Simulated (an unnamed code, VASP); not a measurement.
# One calculation of AgOs2, two programs

File INCAR:

```
SYSTEM = AgOs2
ALGO     = Normal         ! electronic algorithm
EDIFF    = 1E-7           ! SCF threshold, eV
EDIFFG   = -0.04          ! ionic threshold
ENCUT    = 600            ! plane-wave cutoff, eV
GGA      = PE             ! functional
IBRION   = 2              ! ionic algorithm
ISIF     = 3              ! what is computed and relaxed
ISMEAR   = 0              ! smearing method
LASPH    = .True.         ! aspherical terms in the spheres
LCHARG   = .False.        ! write CHGCAR
LREAL    = .False.        ! projectors in reciprocal space
LWAVE    = .False.        ! write WAVECAR
NELM     = 100            ! most SCF steps
NSW      = 90             ! ionic steps
PREC     = Accurate       ! precision mode
SIGMA    = 0.1            ! smearing width, eV
```

KPOINTS

```
k-points
0
Gamma
  6 6 2
  0 0 0
```

File POSCAR:

```
AgOs2
1.0
    2.9530890479      0.0000000000      0.0000000000
   -1.4765445239      2.5574501351      0.0000000000
    0.0000000000      0.0000000000     11.4863054247
Ag Os
2 4
Direct
    0.3333333333      0.6666666667      0.2500000000
    0.6666666667      0.3333333333      0.7500000000
    0.3333333333      0.6666666667      0.6275000000
    0.6666666667      0.3333333333      0.1275000000
    0.3333333333      0.6666666667      0.8725000000
    0.6666666667      0.3333333333      0.3725000000
```

Input for the unnamed code:

```yaml
crystal:
  lattice:
    - [2.9530890479, 0.0, 0.0]
    - [-1.4765445239, 2.5574501351, 0.0]
    - [0.0, 0.0, 11.4863054247]
  atoms:
    - { symbol: Ag, position: [0.3333333333, 0.6666666667, 0.25] }
    - { symbol: Ag, position: [0.6666666667, 0.3333333333, 0.75] }
    - { symbol: Os, position: [0.3333333333, 0.6666666667, 0.6275] }
    - { symbol: Os, position: [0.6666666667, 0.3333333333, 0.1275] }
    - { symbol: Os, position: [0.3333333333, 0.6666666667, 0.8725] }
    - { symbol: Os, position: [0.6666666667, 0.3333333333, 0.3725] }
basis:
  ecutwfc: 420
kpoints:
  mp_grid: { grid: [6, 6, 2] }
hamiltonian:
  xc: pbe
scf:
  occupations: { method: gaussian, width: 0.1 }
  lower_state_search: "off"
output:
  forces: true
  stress: true
  eigenvalues: true
relax:
  adjacent_minimum: "off"
  f_tol: 0.04
  max_steps: 70
  cell: { stress_tol: 0.4 }
```

Alike in both runs: task relaxation of cell and atoms; functional PBE; k mesh 6 × 6 × 2; occupations gaussian, width 0.1 eV; no spin polarisation.

|  | VASP | unnamed code |
| --- | --- | --- |
| version | VASP 6.6.1 | unnamed code |
| potentials or method | VASP PAW PBE potentials, release 64 (Ag, Os), cutoff 600 eV | scalar-relativistic, plane waves, PAW |
| valence electrons in the cell | 54 | 102 |

|  | VASP | unnamed code | unnamed code less VASP |
| --- | --- | --- | --- |
| gap on the k mesh at the Fermi level, each at its own relaxed structure (eV) | none | none | - |
| relaxed volume (Å³/atom) | 15.37 | 15.40 | +0.023 |
| relaxed length of the cell vector where the two differ most in proportion (Å) | 13.918 | 13.934 | +0.0170 |

A gap of «none» marks a metal or a gap that the smearing closes. VASP's potentials hold 54 valence electrons a cell and the unnamed code's 102, so a difference there can come from the potentials and not from the codes.

The k mesh is coarse, so the values compare programs but aren't converged. Spin-orbit coupling is off throughout. Noted on VASP's run: too few bands were computed for a metal, which may touch its energy and stress.

Time and hardware:

|  | unnamed code | VASP |
| --- | --- | --- |
| wall time | 50 s | not given |
| run on | 1 thread | 1 core |
| processor | Arm Neoverse V2 | Intel Xeon 8259CL |
| launch command | `dft run input.yaml --threads 1 --pin off --max-ram 2560MiB --backend cpu --events-out ev --progress --plain --runs-dir out` | `mpirun -np 1 vasp_std > vasp.out` |

Each run was timed once on a host shared with other jobs, which can slow it. The unnamed code's time covers its whole relaxation, of 13 steps. The unnamed code was a development build. These times show the scale of the cost.

Checking the settings:

There is a warning in the output of the VASP run above:

```
Your highest band is occupied at some k-points! Unless you are
performing a calculation for an insulator or semiconductor, without
unoccupied bands, you have included TOO FEW BANDS!! Please increase
the parameter NBANDS in file INCAR to ensure that the highest band
is unoccupied at all k-points. It is always recommended to include
a few unoccupied bands to accelerate the convergence of
molecular-dynamics runs (even for insulators or semiconductors),
since the presence of unoccupied bands improves wavefunction
prediction and helps to suppress 'band-crossings'.
```

With 32 bands the highest one wasn't always empty. A run without an empty band can't tell whether further states should be occupied, and if they should, its results are off.

So the calculation was run again with this line in the INCAR, all else as before:

```
NBANDS = 45
```

The warning no longer appears.

|  | first run | second run |
| --- | --- | --- |
| relaxed volume per atom (Å³) | 15.37 | 15.37 |
| relaxed length of the third cell vector (Å) | 13.918 | 13.918 |

Here the values hardly move, which could only be known by checking.

Both runs used VASP 6.6.1, the later one in a build with local bug fixes.
